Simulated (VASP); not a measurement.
# Mg2ZnO3 (P-3m1) in VASP: single point with LDA+U

Aim: the single point of Mg2ZnO3 with LDA+U.

Program: VASP 6.6.1. These are calculated values, not measurements. Logs are shortened: lines on timing, memory, paths and dates and some standing lists are left out, and cuts for length are marked.

### 1 The cell of the first run

It takes space group P-3m1 (No. 164, trigonal). Conventional cell: a = 3.033 Å, b = 3.033 Å, c = 7.403 Å, α = 90.00°, β = 90.00°, γ = 120.00°. Within 2.8 Å of Mg (site symmetry 3m) lie 6 O at 2.12 to 2.14 Å. Within 2.9 Å of Zn (site symmetry -3m) lie 6 O at 2.17 Å. Within 2.8 Å of O (site symmetry 3m) lie 3 Mg at 2.12 Å and 3 Zn at 2.17 Å. Within 2.8 Å of O (site symmetry -3m) lie 6 Mg at 2.14 Å.

### 2 Single point, LDA+U

File INCAR:

```
PREC     = Accurate       # precision mode
ENCUT    = 600            # plane-wave cutoff, eV
EDIFF    = 1E-6           # SCF threshold, eV
ISMEAR   = 0              # smearing method
SIGMA    = 0.01           # smearing width, eV
LREAL    = False          # projectors in reciprocal space
LASPH    = True           # aspherical terms in the spheres
NELM     = 200            # most SCF steps
ALGO     = Normal         # electronic algorithm
ISIF     = 2              # what is computed and relaxed
LWAVE    = False          # write WAVECAR
LCHARG   = False          # write CHGCAR
LDAU     = True           # DFT+U
LDAUTYPE = 2            
LDAUL    = -1 2 -1        # shell
LDAUU    = 0 2 0          # U, eV
LDAUJ    = 0 0 0        
LDAUPRINT= 1            
GGA      = CA             # functional
NBANDS   = 34             # bands
GGA_COMPAT= False
```

File KPOINTS:

```
regular mesh
0
Gamma
  12 12 4
```

File POSCAR:

```
Mg2ZnO3
1.0
    3.0330000000      0.0000000000      0.0000000000
   -1.5165000000      2.6266500000      0.0000000000
    0.0000000000      0.0000000000      7.4033200000
Mg Zn O
2 1 3
Direct
    0.3333333333      0.6666666667      0.6658000000
    0.6666666667      0.3333333333      0.3342000000
    0.0000000000      0.0000000000      0.0000000000
    0.3333333333      0.6666666667      0.1726200000
    0.6666666667      0.3333333333      0.8273800000
    0.0000000000      0.0000000000      0.5000000000
```

Potentials or basis: VASP PAW LDA potentials, release 64 (Mg_sv, Zn, O).

Launch:

```bash
> cat potpaw_LDA.64/Mg_sv/POTCAR potpaw_LDA.64/Zn/POTCAR potpaw_LDA.64/O/POTCAR > POTCAR
> mpirun -np 1 vasp_std > vasp.out
```

OUTCAR:

```text
PREC = Accurate
   ENCUT = 600
   EDIFF = 1E-6
   ISMEAR = 0
   LREAL = False
   LASPH = True
   NELM = 200
   ISIF = 2
   GGA = CA

 ion  position               nearest neighbor table
   1  0.333  0.667  0.666-   5 2.12   5 2.12   5 2.12
   2  0.667  0.333  0.334-   4 2.12   4 2.12   4 2.12
   3  0.000  0.000  0.000-   4 2.17   5 2.17   5 2.17   4 2.17   5 2.17   4 2.17
   4  0.333  0.667  0.173-   2 2.12   2 2.12   2 2.12   3 2.17   3 2.17   3 2.17
   5  0.667  0.333  0.827-   1 2.12   1 2.12   1 2.12   3 2.17   3 2.17   3 2.17
   6  0.000  0.000  0.500-

  LATTYP: Found a hexagonal cell.
 ALAT       =     3.0330000000
 C/A-ratio  =     2.4409231784

  Lattice vectors:

 A1 = (   3.0330000000,   0.0000000000,   0.0000000000)
 A2 = (  -1.5165000000,   2.6266500000,   0.0000000000)
 A3 = (   0.0000000000,   0.0000000000,   7.4033200000)

Analysis of symmetry for initial positions (statically):
=====================================================================
 Subroutine PRICEL returns:
 Original cell was already a primitive cell.

 Routine SETGRP: Setting up the symmetry group for a
 hexagonal supercell.

 Subroutine GETGRP returns: Found 12 space group operations
 (whereof 12 operations were pure point group operations)
 out of a pool of 24 trial point group operations.

The static configuration has the point symmetry D_3d.

Analysis of symmetry for dynamics (positions and initial velocities):
=====================================================================
 Subroutine PRICEL returns:
 Original cell was already a primitive cell.

 Routine SETGRP: Setting up the symmetry group for a
 hexagonal supercell.

 Subroutine GETGRP returns: Found 12 space group operations
 (whereof 12 operations were pure point group operations)
 out of a pool of 24 trial point group operations.

The dynamic configuration has the point symmetry D_3d.

 Subroutine INISYM returns: Found 12 space group operations
 (whereof 12 operations are pure point group operations),
 and found     1 'primitive' translations

----------------------------------------------------------------------------------------

                                     Primitive cell

  volume of cell :      58.9795

  direct lattice vectors                    reciprocal lattice vectors
     3.033000000  0.000000000  0.000000000     0.329706561  0.190356538  0.000000000
    -1.516500000  2.626650000  0.000000000     0.000000000  0.380713076  0.000000000
     0.000000000  0.000000000  7.403320000     0.000000000  0.000000000  0.135074534

  length of vectors
     3.033000000  3.032995627  7.403320000     0.380712527  0.380713076  0.135074534

  position of ions in fractional coordinates (direct lattice)
     0.333333333  0.666666667  0.665800000
     0.666666667  0.333333333  0.334200000
     0.000000000  0.000000000  0.000000000
     0.333333333  0.666666667  0.172620000
     0.666666667  0.333333333  0.827380000
     0.000000000  0.000000000  0.500000000

  ion indices of the primitive-cell ions
   primitive index   ion index
                 1           1
                 2           2
                 3           3
                 4           4
                 5           5
                 6           6

----------------------------------------------------------------------------------------

 KPOINTS: regular mesh

Automatic generation of k-mesh.
 Grid dimensions read from file:
 generate k-points for:   12   12    4

[... 52 lines left out ...]
   NGXF,Y,Z  is equivalent  to a cutoff of  26.31, 26.31, 26.95 a.u.
 SYSTEM =  unknown system
   PREC   = accura    normal or accurate (medium, high low for compatibility)
   ISTART =      0    job   : 0-new  1-cont  2-samecut
   ICHARG =      2    charge: 1-file 2-atom 10-const
   ISPIN  =      1    spin polarized calculation?
   LNONCOLLINEAR =      F non collinear calculations
   LSORBIT =      F    spin-orbit coupling
   LASPH  =      T    aspherical Exc in radial PAW
   ENCUT  =  600.0 eV  44.10 Ry    6.64 a.u.   6.06  6.06 14.79*2*pi/ulx,y,z
   NELM   =    200;   NELMIN=  2; NELMDL= -5     # of ELM steps
   EDIFF  = 0.1E-05   stopping-criterion for ELM
   LREAL  =      F    real-space projection
   EDIFFG = 0.1E-04   stopping-criterion for IOM
   NSW    =      0    number of steps for IOM
   IBRION =     -1    ionic relax: 0-MD 1-quasi-New 2-CG
   NFREE  =      0    steps in history (QN), initial steepest desc. (CG)
   ISIF   =      2    stress and relaxation
   ISYM   =      2    0-nonsym 1-usesym 2-fastsym
   POTIM  = 0.5000    time-step for ionic-motion
   TEBEG  =    0.0;   TEEND  =   0.0 temperature during run
   PSTRESS=    0.0 pullay stress
   NELECT =      50.0000    total number of electrons
   NUPDOWN=      -1.0000    fix difference up-down
   EMIN   =  10.00;   EMAX   =-10.00  energy-range for DOS
   EFERMI =   0.00;   METHOD = LEGACY
   ISMEAR =     0;   SIGMA  =   0.01  broadening in eV -4-tet -1-fermi 0-gaus
   EFERMI_NEDOS =   21; number of points for ismear=-14 and -15
   IALGO  =     38    algorithm
   IMIX   =      4    mixing-type and parameters
     AMIX     =   0.40;   BMIX     =  1.00
     AMIX_MAG =   1.60;   BMIX_MAG =  1.00
  volume/ion in A,a.u.               =       9.83        66.34
  Fermi-wavevector in a.u.,A,eV,Ry     =   1.549403  2.927948 32.662831  2.400650
  Thomas-Fermi vector in A             =   2.654215
   LORBIT       =      0    0 simple, 1 ext, 2 COOP (PROOUT), +10 PAW based schemes
 LDA+U is selected, type is set to LDAUTYPE =  2
   angular momentum for each species LDAUL =    -1    2   -1
   U (eV)           for each species LDAUU =   0.0  2.0  0.0
   J (eV)           for each species LDAUJ =   0.0  0.0  0.0
   GGA     = CA    functional components
   LHFCALC =     F    Hartree Fock is set to
   AEXX    =    0.0000 exact exchange contribution
   IVDW    =     0    specifies the selected vdW correction
   LEPSILON=     F    determine dielectric tensor
   LRPA    =     F    only Hartree local field effects (RPA)
 non-spin polarized calculation
 Gauss-broadening in eV      SIGMA  =   0.01
  energy-cutoff  :      600.00
  volume of cell :       58.98
 maximum number of plane-waves:      2004
   NGX = 13   NGY = 13   NGZ = 29

atom =   3  type =  2  l = 2

 onsite density matrix

spin component  1

  0.9934  0.0000  0.0000 -0.0142  0.0000
  0.0000  1.0046  0.0000 -0.0000 -0.0142
  0.0000  0.0000  0.9840 -0.0000 -0.0000
 -0.0142 -0.0000 -0.0000  1.0046 -0.0000
  0.0000 -0.0142 -0.0000 -0.0000  0.9934

spin component  2

  0.9934  0.0000  0.0000 -0.0142  0.0000
  0.0000  1.0046  0.0000 -0.0000 -0.0142
  0.0000  0.0000  0.9840 -0.0000 -0.0000
 -0.0142 -0.0000 -0.0000  1.0046 -0.0000
  0.0000 -0.0142 -0.0000 -0.0000  0.9934

 occupancies and eigenvectors

  o =  0.9838  v = -0.0000  0.5623  0.0087 -0.0000  0.8269  0.0000  0.0000  0.0000  0.0000  0.0000      0.0000  0.0000  0.0000  0.0000  0.0000  0.0000  0.0000  0.0000  0.0000  0.0000
  o =  0.9838  v =  0.0000  0.0000  0.0000  0.0000  0.0000 -0.0000  0.5623  0.0087 -0.0000  0.8269      0.0000  0.0000  0.0000  0.0000  0.0000  0.0000  0.0000  0.0000  0.0000  0.0000
  o =  0.9838  v =  0.0000  0.0000  0.0000  0.0000  0.0000 -0.8270 -0.0000 -0.0000 -0.5623 -0.0000      0.0000  0.0000  0.0000  0.0000  0.0000  0.0000  0.0000  0.0000  0.0000  0.0000
  o =  0.9838  v = -0.8270 -0.0000 -0.0000 -0.5623 -0.0000  0.0000  0.0000  0.0000  0.0000  0.0000      0.0000  0.0000  0.0000  0.0000  0.0000  0.0000  0.0000  0.0000  0.0000  0.0000
  o =  0.9840  v = -0.0000  0.0050 -1.0000 -0.0000  0.0072  0.0000  0.0000  0.0000  0.0000  0.0000      0.0000  0.0000  0.0000  0.0000  0.0000  0.0000  0.0000  0.0000  0.0000  0.0000
  o =  0.9840  v =  0.0000  0.0000  0.0000  0.0000  0.0000 -0.0000  0.0050 -1.0000 -0.0000  0.0072      0.0000  0.0000  0.0000  0.0000  0.0000  0.0000  0.0000  0.0000  0.0000  0.0000
  o =  1.0143  v = -0.0000 -0.8269 -0.0000  0.0000  0.5623  0.0000  0.0000  0.0000  0.0000  0.0000      0.0000  0.0000  0.0000  0.0000  0.0000  0.0000  0.0000  0.0000  0.0000  0.0000
  o =  1.0143  v =  0.0000  0.0000  0.0000  0.0000  0.0000 -0.0000 -0.8269 -0.0000  0.0000  0.5623      0.0000  0.0000  0.0000  0.0000  0.0000  0.0000  0.0000  0.0000  0.0000  0.0000
  o =  1.0143  v = -0.5623  0.0000  0.0000  0.8270 -0.0000  0.0000  0.0000  0.0000  0.0000  0.0000      0.0000  0.0000  0.0000  0.0000  0.0000  0.0000  0.0000  0.0000  0.0000  0.0000
  o =  1.0143  v =  0.0000  0.0000  0.0000  0.0000  0.0000 -0.5623  0.0000  0.0000  0.8270 -0.0000      0.0000  0.0000  0.0000  0.0000  0.0000  0.0000  0.0000  0.0000  0.0000  0.0000

 number of electron      50.0000032 magnetization

 Free energy of the ion-electron system (eV)
  ---------------------------------------------------
  ext. energy  EPLUGINS =         0.00000000
  ---------------------------------------------------
  free energy    TOTEN  =       -36.67562609 eV

  energy without entropy =      -36.67562609  energy(sigma->0) =      -36.67562609

 E-fermi :   2.2880     XC(G=0): -12.0404

 val. band max:        2.1877143521   @ k =   0.0000   0.0000   0.5000
 cond. band min:       5.1478441873   @ k =   0.0000   0.0000   0.0000
 fundamental gap:      2.9601298352
 Fermi energy:         2.2879952683

 k-point     1 :       0.0000    0.0000    0.0000
  band No.  band energies     occupation
      1     -69.5003      2.00000
      2     -69.4963      2.00000
      3     -37.0335      2.00000
      4     -36.9951      2.00000
      5     -36.9803      2.00000
      6     -36.9803      2.00000
[... 877 lines left out ...]
     33      16.3174      0.00000
     34      16.7378      0.00000

 [... further k-points ...]

------------------------ aborting loop because EDIFF is reached ----------------------------------------

  FORCE on cell =-STRESS in cart. coord.  units (eV):
  Direction    XX          YY          ZZ          XY          YZ          ZX
  --------------------------------------------------------------------------------------
  -------------------------------------------------------------------------------------
  Total       -4.6419209     -4.6419031     -4.7060002      0.0000000      0.0000000      0.0000000
  in kB     -126.0977052   -126.0972204   -127.8384180      0.0000000      0.0000000      0.0000000
  external PRESSURE =    -126.6777812 kB  Pullay stress =       0.0000000 kB

 VOLUME and BASIS-vectors are now :
 -----------------------------------------------------------------------------
  energy-cutoff  :      600.00
  volume of cell :       58.98
      direct lattice vectors                 reciprocal lattice vectors
     3.033000000  0.000000000  0.000000000     0.329706561  0.190356538  0.000000000
    -1.516500000  2.626650000  0.000000000     0.000000000  0.380713076  0.000000000
     0.000000000  0.000000000  7.403320000     0.000000000  0.000000000  0.135074534

 POSITION                                       TOTAL-FORCE (eV/Angst)
 -----------------------------------------------------------------------------------
     -0.00000      1.75110      4.92913        -0.000000      0.000000      0.020205
      1.51650      0.87555      2.47419        -0.000000     -0.000000     -0.020205
      0.00000      0.00000      0.00000         0.000000     -0.000000      0.000000
     -0.00000      1.75110      1.27796        -0.000000      0.000000     -0.359648
      1.51650      0.87555      6.12536         0.000000     -0.000000      0.359648
      0.00000      0.00000      3.70166         0.000000     -0.000000      0.000000
 -----------------------------------------------------------------------------------
    total drift:                               -0.000000     -0.000000      0.000000

  FREE ENERGIE OF THE ION-ELECTRON SYSTEM (eV)
  ---------------------------------------------------
  free  energy   TOTEN  =       -36.6756260861 eV

  energy  without entropy=      -36.6756260861  energy(sigma->0) =      -36.67562609
```

Run time: 2.3 min. Hardware: 1 thread of Intel Xeon Platinum 8259CL at 2.50GHz (Skylake/Cascade Lake), shared host; peak memory 0.26 GiB.

Results:

```
Free energy            : -36.6756 eV
Pressure               : -12.7 GPa
Largest force          : 0.360 eV/Å
Band gap on the k mesh : 2.96 eV (least direct gap 3.07 eV)
```

Forces in eV/Å, atoms in the order of the input:
```
Mg   0.000  0.000  0.020
Mg   0.000  0.000 -0.020
Zn   0.000  0.000  0.000
O    0.000  0.000 -0.360
O    0.000  0.000  0.360
O    0.000  0.000  0.000
```

Stress tensor (GPa, compression positive):
```
-12.61   0.00   0.00
  0.00 -12.61   0.00
  0.00   0.00 -12.78
```

Eigenvalues of the final occupation matrices:
| site | spin | trace | eigenvalues |
| --- | --- | --- | --- |
| site 3 d | 1 | 4.98 | 0.98 0.98 0.98 1.01 1.01 |
| site 3 d | 2 | 4.98 | 0.98 0.98 0.98 1.01 1.01 |

Caveat: the cutoff is under 1.25 times the usual one of these potentials, so pressure, stress and relaxed cells hold a basis-set (Pulay) error; the cell stands under tension. A k mesh can miss the band edges.

A second look at the settings:

There is a fault in the input of the VASP run above. ENCUT = 600 eV leaves little margin over the default cutoff (ENMAX) of the Mg_sv potential. An incomplete basis shows most in the stress, where it acts as a false pressure (Pulay stress), and so also in a relaxed cell. The usual choice for stresses is about 1.3 times the largest ENMAX.

The run was repeated with this line in the INCAR, all else as before:

```
ENCUT = 650
```

|  | first run | second run |
| --- | --- | --- |
| pressure (GPa) | -12.67 | -12.92 |
| gap on the k mesh (eV) | 2.96 | 2.96 |
| largest force on an atom (eV/Å) | 0.360 | 0.357 |

With the change the pressure falls by 0.25 GPa. As far as this setting goes, the second run's values are the better ones. The other settings and the input cell are as before, and weren't tested.

Both runs used VASP 6.6.1, the later one in a build with local bug fixes that don't change this comparison. The second took 162 s on one core of an Intel Xeon Platinum 8375C, on a shared host.
